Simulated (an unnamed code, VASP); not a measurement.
# One calculation of CsEu3, two programs

```
Cs Eu
1.0
     0.00000    4.88488    4.88488
     4.88488    0.00000    4.88488
     4.88488    4.88488    0.00000
Cs Eu
1 3
Direct
  0.00000 0.00000 0.00000
  0.25000 0.25000 0.25000
  0.75000 0.75000 0.75000
  0.50000 0.50000 0.50000
```

Alike in both runs: task single point; functional PBE; k mesh 4 × 4 × 4; occupations fermi-dirac, width 0.1 eV; collinear spin.

|  | VASP | unnamed code |
| --- | --- | --- |
| version | VASP 6.6.1 | unnamed code |
| potentials or method | VASP PAW PBE potentials, release 64 (Cs_sv, Eu), cutoff 520 eV | plane waves, PAW |
| valence electrons in the cell | 60 | 60 |

|  | VASP | unnamed code | unnamed code less VASP |
| --- | --- | --- | --- |
| pressure (GPa) | -0.8 | -0.6 | +0.12 |
| net moment per atom (μB) | 5.58 | 5.63 | +0.045 |
| size of the moment on the site where the two differ most (μB) | 6.73 | 7.17 | +0.443 |

Site moments also hang on the region over which each program counts them. The unnamed code's warnings: given moment on shells.

Neither program's run includes spin-orbit coupling. Noted on VASP's run: too few bands were computed for a metal, which may touch its energy and stress.

A closer look at the VASP input:

There is a warning in the output of the VASP run above:

```
Your highest band is occupied at some k-points! Unless you are
performing a calculation for an insulator or semiconductor, without
unoccupied bands, you have included TOO FEW BANDS!! Please increase
the parameter NBANDS in file INCAR to ensure that the highest band
is unoccupied at all k-points. It is always recommended to include
a few unoccupied bands to accelerate the convergence of
molecular-dynamics runs (even for insulators or semiconductors),
since the presence of unoccupied bands improves wavefunction
prediction and helps to suppress 'band-crossings'.
```

With 42 bands the highest one wasn't always empty. A run without an empty band can't tell whether further states should be occupied, and if they should, its results are off.

The run was repeated with this line in the INCAR, and nothing else changed:

```
NBANDS = 59
```

The warning no longer appears.

|  | first run | second run |
| --- | --- | --- |
| energy per atom, σ → 0 (eV) | -8.4917 | -8.4890 |
| size of the cell's net moment (μB) | 22.34 | 22.50 |

With the change the net moment rises by 0.16 μB and the energy per atom rises by 0.0027 eV. As far as this setting goes, the second run's values are the better ones. The other settings and the input cell are as before, and weren't tested.

Both runs used VASP 6.6.1, the later one in a build with local bug fixes that don't change this comparison.

The unnamed-code run was driven by a Python script, started with `python eos.py`.
